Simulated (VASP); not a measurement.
# NaWO3 (Pm-3m) in VASP: further runs

The runs below take NaWO3 through single point, with r2SCAN.

Everything below comes from runs of VASP 6.6.1. Logs are shortened: lines on timing, memory, paths and dates and some standing lists are left out, and cuts for length are marked.

## 1. The cell of the first run

It takes space group Pm-3m (No. 221, cubic). The conventional cell has a = 3.797 Å, b = 3.797 Å, c = 3.797 Å, α = 90.00°, β = 90.00°, γ = 90.00°. Within 3.5 Å of Na (site symmetry m-3m) lie 12 O at 2.69 Å and 8 W at 3.29 Å. Within 2.5 Å of W (site symmetry m-3m) lie 6 O at 1.90 Å. Within 2.5 Å of O (site symmetry 4/mmm) lie 2 W at 1.90 Å.

## 2. Single point, r2SCAN (10.95 Å³/atom)

The input, POSCAR:

```
NaWO3
1.0
    3.7973249130      0.0000000000      0.0000000000
    0.0000000000      3.7973249130      0.0000000000
    0.0000000000      0.0000000000      3.7973249130
Na W O
1 1 3
Direct
    0.0000000000      0.0000000000      0.0000000000
    0.5000000000      0.5000000000      0.5000000000
    0.5000000000      0.5000000000      0.0000000000
    0.0000000000      0.5000000000      0.5000000000
    0.5000000000      0.0000000000      0.5000000000
```

The input, INCAR.step1:

```
SYSTEM = NaWO3
ALGO = Normal
EDIFF = 1E-5
ENCUT = 660
GGA = PE
GGA_COMPAT = .FALSE.
ISMEAR = 0
LASPH = .TRUE.
LCHARG = .FALSE.
LREAL = .FALSE.
LWAVE = .TRUE.
NBANDS = 28
NELM = 120
PREC = Accurate
SIGMA = 0.1
```

The input, INCAR.step2:

```
SYSTEM = NaWO3
ALGO = Normal
EDIFF = 1E-6
ENCUT = 660
GGA_COMPAT = .FALSE.
ISIF = 2
ISMEAR = 0
ISTART = 1
LASPH = .TRUE.
LCHARG = .FALSE.
LMIXTAU = .TRUE.
LREAL = .FALSE.
LWAVE = .FALSE.
METAGGA = R2SCAN
NBANDS = 28
NELM = 120
PREC = Accurate
SIGMA = 0.1
```

The input, KPOINTS:

```
k-points
0
G
  10 10 10
  0 0 0
```

Potentials or basis: VASP PAW PBE potentials, release 64 (Na_sv, W_sv, O).

Started as:

```sh
cat potpaw_PBE.64/Na_sv/POTCAR potpaw_PBE.64/W_sv/POTCAR potpaw_PBE.64/O/POTCAR > POTCAR
cp INCAR.step1 INCAR
mpirun -np 1 vasp_std > vasp.out
cp INCAR.step2 INCAR
mpirun -np 1 vasp_std > vasp.out
```

OUTCAR:

```text
SYSTEM = NaWO3
   EDIFF = 1E-6
   ENCUT = 660
   ISIF = 2
   ISMEAR = 0
   ISTART = 1
   LASPH = .TRUE.
   LREAL = .FALSE.
   METAGGA = R2SCAN
   NELM = 120
   PREC = Accurate

 ion  position               nearest neighbor table
   1  0.000  0.000  0.000-
   2  0.500  0.500  0.500-   3 1.90   4 1.90   5 1.90   3 1.90   5 1.90   4 1.90
   3  0.500  0.500  0.000-   2 1.90   2 1.90
   4  0.000  0.500  0.500-   2 1.90   2 1.90
   5  0.500  0.000  0.500-   2 1.90   2 1.90

  LATTYP: Found a simple cubic cell.
 ALAT       =     3.7973249130

  Lattice vectors:

 A1 = (   3.7973249130,   0.0000000000,   0.0000000000)
 A2 = (   0.0000000000,   3.7973249130,   0.0000000000)
 A3 = (   0.0000000000,   0.0000000000,   3.7973249130)

Analysis of symmetry for initial positions (statically):
=====================================================================
 Subroutine PRICEL returns:
 Original cell was already a primitive cell.

 Routine SETGRP: Setting up the symmetry group for a
 simple cubic supercell.

 Subroutine GETGRP returns: Found 48 space group operations
 (whereof 48 operations were pure point group operations)
 out of a pool of 48 trial point group operations.

The static configuration has the point symmetry O_h .

Analysis of symmetry for dynamics (positions and initial velocities):
=====================================================================
 Subroutine PRICEL returns:
 Original cell was already a primitive cell.

 Routine SETGRP: Setting up the symmetry group for a
 simple cubic supercell.

 Subroutine GETGRP returns: Found 48 space group operations
 (whereof 48 operations were pure point group operations)
 out of a pool of 48 trial point group operations.

The dynamic configuration has the point symmetry O_h .

 Subroutine INISYM returns: Found 48 space group operations
 (whereof 48 operations are pure point group operations),
 and found     1 'primitive' translations

----------------------------------------------------------------------------------------

                                     Primitive cell

  volume of cell :      54.7562

  direct lattice vectors                    reciprocal lattice vectors
     3.797324913  0.000000000  0.000000000     0.263343281  0.000000000  0.000000000
     0.000000000  3.797324913  0.000000000     0.000000000  0.263343281  0.000000000
     0.000000000  0.000000000  3.797324913     0.000000000  0.000000000  0.263343281

  length of vectors
     3.797324913  3.797324913  3.797324913     0.263343281  0.263343281  0.263343281

  position of ions in fractional coordinates (direct lattice)
     0.000000000  0.000000000  0.000000000
     0.500000000  0.500000000  0.500000000
     0.500000000  0.500000000  0.000000000
     0.000000000  0.500000000  0.500000000
     0.500000000  0.000000000  0.500000000

  ion indices of the primitive-cell ions
   primitive index   ion index
                 1           1
                 2           2
                 3           3
                 4           4
                 5           5

----------------------------------------------------------------------------------------

 KPOINTS: k-points

Automatic generation of k-mesh.
 Grid dimensions read from file:
 generate k-points for:   10   10   10

 Generating k-lattice:

  Cartesian coordinates                     Fractional coordinates (reciprocal lattice)
     0.026334328  0.000000000  0.000000000     0.100000000  0.000000000  0.000000000
     0.000000000  0.026334328  0.000000000     0.000000000  0.100000000  0.000000000
     0.000000000  0.000000000  0.026334328     0.000000000  0.000000000  0.100000000

  Length of vectors
     0.026334328  0.026334328  0.026334328

  Shift w.r.t. Gamma in fractional coordinates (k-lattice)
     0.000000000  0.000000000  0.000000000

 Subroutine IBZKPT returns following result:
 ===========================================

 Found     56 irreducible k-points:

 Following reciprocal coordinates:
            Coordinates               Weight
  0.000000  0.000000  0.000000      1.000000
  0.100000  0.000000  0.000000      6.000000
  0.200000  0.000000  0.000000      6.000000
  0.300000  0.000000  0.000000      6.000000
  0.400000  0.000000  0.000000      6.000000
  0.500000  0.000000  0.000000      3.000000
[... 16 lines left out ...]
  0.200000  0.100000  0.100000     24.000000
  0.300000  0.100000  0.100000     24.000000
 [... further k-points ...]
   k-points           NKPTS =     56   k-points in BZ     NKDIM =     56   number of bands    NBANDS=     28
   number of dos      NEDOS =    301   number of ions     NIONS =      5
   total plane-waves  NPLWV =  32768
   dimension x,y,z NGX =    32 NGY =   32 NGZ =   32
   dimension x,y,z NGXF=    64 NGYF=   64 NGZF=   64
   ions per type =               1   1   3
   NGX,Y,Z   is equivalent  to a cutoff of  14.01, 14.01, 14.01 a.u.
   NGXF,Y,Z  is equivalent  to a cutoff of  28.02, 28.02, 28.02 a.u.
 SYSTEM =  NaWO3
   PREC   = accura    normal or accurate (medium, high low for compatibility)
   ISTART =      1    job   : 0-new  1-cont  2-samecut
   ICHARG =      0    charge: 1-file 2-atom 10-const
   ISPIN  =      1    spin polarized calculation?
   LNONCOLLINEAR =      F non collinear calculations
   LSORBIT =      F    spin-orbit coupling
   LASPH  =      T    aspherical Exc in radial PAW
   ENCUT  =  660.0 eV  48.51 Ry    6.96 a.u.   7.95  7.95  7.95*2*pi/ulx,y,z
   NELM   =    120;   NELMIN=  2; NELMDL=  0     # of ELM steps
   EDIFF  = 0.1E-05   stopping-criterion for ELM
   LREAL  =      F    real-space projection
   EDIFFG = 0.1E-04   stopping-criterion for IOM
   NSW    =      0    number of steps for IOM
   IBRION =     -1    ionic relax: 0-MD 1-quasi-New 2-CG
   NFREE  =      0    steps in history (QN), initial steepest desc. (CG)
   ISIF   =      2    stress and relaxation
   ISYM   =      2    0-nonsym 1-usesym 2-fastsym
   POTIM  = 0.5000    time-step for ionic-motion
   TEBEG  =    0.0;   TEEND  =   0.0 temperature during run
   PSTRESS=    0.0 pullay stress
   NELECT =      41.0000    total number of electrons
   NUPDOWN=      -1.0000    fix difference up-down
   EMIN   =  10.00;   EMAX   =-10.00  energy-range for DOS
   EFERMI =   0.00;   METHOD = LEGACY
   ISMEAR =     0;   SIGMA  =   0.10  broadening in eV -4-tet -1-fermi 0-gaus
   EFERMI_NEDOS =   21; number of points for ismear=-14 and -15
   IALGO  =     38    algorithm
   IMIX   =      4    mixing-type and parameters
     AMIX     =   0.40;   BMIX     =  1.00
     AMIX_MAG =   1.60;   BMIX_MAG =  1.00
  volume/ion in A,a.u.               =      10.95        73.90
  Fermi-wavevector in a.u.,A,eV,Ry     =   1.486592  2.809251 30.068260  2.209955
  Thomas-Fermi vector in A             =   2.599859
   LORBIT       =      0    0 simple, 1 ext, 2 COOP (PROOUT), +10 PAW based schemes
   METAGGA = R2SCAN    functional components
   LHFCALC =     F    Hartree Fock is set to
   AEXX    =    0.0000 exact exchange contribution
   IVDW    =     0    specifies the selected vdW correction
   LEPSILON=     F    determine dielectric tensor
   LRPA    =     F    only Hartree local field effects (RPA)
 non-spin polarized calculation
 Gauss-broadening in eV      SIGMA  =   0.10
  energy-cutoff  :      660.00
  volume of cell :       54.76
 maximum number of plane-waves:      2176
 NGX is ok and might be reduce to    32
   NGX = 15   NGY = 15   NGZ = 15

 number of electron      41.0000045 magnetization

 Free energy of the ion-electron system (eV)
  ---------------------------------------------------
  ext. energy  EPLUGINS =         0.00000000
  ---------------------------------------------------
  free energy    TOTEN  =       -83.99058982 eV

  energy without entropy =      -83.97910707  energy(sigma->0) =      -83.98484844

 E-fermi :   6.9667     XC(G=0): -11.7963

 val. band max:        6.9427749406   @ k =   0.2000   0.1000   0.0000
 cond. band min:       6.9722046950   @ k =   0.3000   0.2000   0.1000
 fundamental gap:      0.0294297544
 Fermi energy:         6.9667296158

 k-point     1 :       0.0000    0.0000    0.0000
  band No.  band energies     occupation
      1     -71.3086      2.00000
      2     -48.5120      2.00000
      3     -34.9767      2.00000
      4     -34.9767      2.00000
      5     -34.9767      2.00000
      6     -18.9317      2.00000
[... 20 lines left out ...]
     27      15.8867      0.00000
     28      15.8867      0.00000

 k-point     2 :       0.1000    0.0000    0.0000
  band No.  band energies     occupation
      1     -71.3085      2.00000
      2     -48.5119      2.00000
      3     -34.9874      2.00000
      4     -34.9763      2.00000
      5     -34.9763      2.00000
      6     -18.9357      2.00000
[... 20 lines left out ...]
     27      15.8021      0.00000
     28      16.0685      0.00000

 k-point     3 :       0.2000    0.0000    0.0000
  band No.  band energies     occupation
      1     -71.3083      2.00000
      2     -48.5118      2.00000
      3     -35.0151      2.00000
      4     -34.9751      2.00000
      5     -34.9751      2.00000
      6     -18.9502      2.00000
[... 20 lines left out ...]
     27      15.5122      0.00000
     28      16.5684      0.00000

 k-point     4 :       0.3000    0.0000    0.0000
  band No.  band energies     occupation
      1     -71.3080      2.00000
      2     -48.5117      2.00000
      3     -35.0490      2.00000
      4     -34.9737      2.00000
      5     -34.9737      2.00000
      6     -18.9655      2.00000
[... 578 lines left out ...]
     27      16.0296      0.00000
     28      16.0296      0.00000

 k-point    23 :       0.2000    0.1000    0.1000
  band No.  band energies     occupation
      1     -71.3081      2.00000
      2     -48.5117      2.00000
      3     -35.0142      2.00000
      4     -34.9854      2.00000
      5     -34.9853      2.00000
      6     -18.9496      2.00000
[... 20 lines left out ...]
     27      15.7520      0.00000
     28      16.4922      0.00000

 k-point    24 :       0.3000    0.1000    0.1000
  band No.  band energies     occupation
      1     -71.3078      2.00000
      2     -48.5116      2.00000
      3     -35.0481      2.00000
      4     -34.9840      2.00000
      5     -34.9838      2.00000
      6     -18.9630      2.00000
[... 20 lines left out ...]
     27      15.2705      0.00000
     28      17.1189      0.00000

 [... further k-points ...]

------------------------ aborting loop because EDIFF is reached ----------------------------------------

  FORCE on cell =-STRESS in cart. coord.  units (eV):
  Direction    XX          YY          ZZ          XY          YZ          ZX
  --------------------------------------------------------------------------------------
  -------------------------------------------------------------------------------------
  Total        5.7186604      5.7186604      5.7186604     -0.0000000      0.0000000     -0.0000000
  in kB      167.3291540    167.3291540    167.3291540     -0.0000000      0.0000000     -0.0000000
  external PRESSURE =     167.3291540 kB  Pullay stress =       0.0000000 kB

 VOLUME and BASIS-vectors are now :
 -----------------------------------------------------------------------------
  energy-cutoff  :      660.00
  volume of cell :       54.76
      direct lattice vectors                 reciprocal lattice vectors
     3.797324913  0.000000000  0.000000000     0.263343281  0.000000000  0.000000000
     0.000000000  3.797324913  0.000000000     0.000000000  0.263343281  0.000000000
     0.000000000  0.000000000  3.797324913     0.000000000  0.000000000  0.263343281

 POSITION                                       TOTAL-FORCE (eV/Angst)
 -----------------------------------------------------------------------------------
      0.00000      0.00000      0.00000         0.000000      0.000000      0.000000
      1.89866      1.89866      1.89866         0.000000      0.000000      0.000000
      1.89866      1.89866      0.00000         0.000000      0.000000      0.000000
      0.00000      1.89866      1.89866         0.000000      0.000000      0.000000
      1.89866      0.00000      1.89866         0.000000      0.000000      0.000000
 -----------------------------------------------------------------------------------
    total drift:                                0.000000     -0.000000     -0.000000

  FREE ENERGIE OF THE ION-ELECTRON SYSTEM (eV)
  ---------------------------------------------------
  free  energy   TOTEN  =       -83.9905898171 eV

  energy  without entropy=      -83.9791070688  energy(sigma->0) =      -83.98484844
```

It took 3.9 min on 1 thread of Intel Xeon Platinum 8488C (Sapphire Rapids), shared host; peak memory 0.26 GiB.

What came out:

* Free energy: -83.9906 eV
* Band gap on the k mesh: zero (an odd number of electrons rules out a gap without spin polarisation)

Caveat: the cutoff is under 1.25 times the usual one of these potentials, so pressure, stress and relaxed cells hold a basis-set (Pulay) error; the PAW data sets were made with another functional, which shifts forces and pressure a little; spin-orbit coupling is left out, which moves the levels of the heavy elements; an odd number of electrons without spin polarisation forces a metal; a magnetic or distorted state may lie lower.

## 3. Single point, r2SCAN (11.30 Å³/atom)

This run uses another cell than the first one, of 11.30 Å³/atom.

POSCAR: that of step 2 with these lines changed.

```diff
@@ -2,5 +2,5 @@
 1.0
-    3.7973249130      0.0000000000      0.0000000000
-    0.0000000000      3.7973249130      0.0000000000
-    0.0000000000      0.0000000000      3.7973249130
+    3.8372996918      0.0000000000      0.0000000000
+    0.0000000000      3.8372996918      0.0000000000
+    0.0000000000      0.0000000000      3.8372996918
 Na W O
```

The input, INCAR.step1:

```
ALGO = Normal
EDIFF = 1E-4
ENCUT = 520
GGA = PE
ISMEAR = 0
LASPH = T
LCHARG = F
LREAL = F
LWAVE = T
NBANDS = 28
NELM = 60
PREC = Accurate
SIGMA = 0.1
```

The input, INCAR.step2:

```
ALGO = Normal
EDIFF = 1E-6
ENCUT = 520
ISIF = 2
ISMEAR = 0
ISTART = 1
LASPH = T
LCHARG = T
LELF = T
LMIXTAU = T
LREAL = F
LVHAR = T
LWAVE = F
METAGGA = R2SCAN
NBANDS = 28
NELM = 60
PREC = Accurate
SIGMA = 0.1
```

The input, KPOINTS:

```
k-points
0
Gamma
  10 10 10
```

Potentials or basis: VASP PAW PBE potentials, release 64 (Na_pv, W_sv, O).

Started as:

```sh
cat potpaw_PBE.64/Na_pv/POTCAR potpaw_PBE.64/W_sv/POTCAR potpaw_PBE.64/O/POTCAR > POTCAR
cp INCAR.step1 INCAR
mpirun -np 1 vasp_std > vasp.out
cp INCAR.step2 INCAR
mpirun -np 1 vasp_std > vasp.out
```

Wall time 2.6 min (1 thread of AMD EPYC 9R45 (Zen 5), shared host); peak memory 0.19 GiB.

The run converged. Its results:

| Item | Value |
| --- | --- |
| Free energy | -84.1543 eV |
| Pressure | 9.6 GPa |
| Band gap on the k mesh | zero (an odd number of electrons rules out a gap without spin polarisation) |

Levels at points of the mesh, in eV from the Fermi level:
```csv
k point,band 16,band 17,band 18,band 19,band 20,band 21,band 22,band 23
"(0.00, 0.00, 0.00)",-4.57,-4.21,-4.21,-4.21,-1.48,-1.48,-1.48,2.78
"(0.50, 0.00, 0.00)",-5.93,-4.99,-4.31,-4.31,-1.39,1.80,1.80,3.58
"(0.50, 0.50, 0.00)",-5.43,-5.43,-5.25,-3.33,1.84,1.84,3.23,4.97
"(0.50, 0.50, 0.50)",-8.67,-3.31,-3.31,-3.31,3.28,3.28,3.28,5.48
```

Caveat: the cell stands under pressure; the PAW data sets were made with another functional, which shifts forces and pressure a little; spin-orbit coupling is left out, which moves the levels of the heavy elements; an odd number of electrons without spin polarisation forces a metal; a magnetic or distorted state may lie lower.

(Continued in part 2 of 2.)

The gap in the log of VASP goes by the Fermi energy; the results here count the filled bands.

Checking the settings:

There is a fault in the input of one of the VASP runs behind these results (NaWO3, r2SCAN, 10×10×10 mesh, Na_sv W_sv). ENCUT = 660 eV leaves little margin over the default cutoff (ENMAX) of the Na_sv potential. An incomplete basis shows most in the stress, where it acts as a false pressure (Pulay stress), and so also in a relaxed cell. The usual choice for stresses is about 1.3 times the largest ENMAX.

The run was repeated with this line in the INCAR, and nothing else changed:

```
ENCUT = 840
```

|  | first run | second run |
| --- | --- | --- |
| pressure (GPa) | 16.73 | 18.75 |

With the change the pressure rises by 2.02 GPa. As far as this setting goes, the second run's values are the better ones. The other settings and the input cell are as before, and weren't tested.

Both runs used VASP 6.6.1, the later one in a build with local bug fixes that don't change this comparison. The second took 240 s on one core of an Intel Xeon 6975P-C, on a shared host.
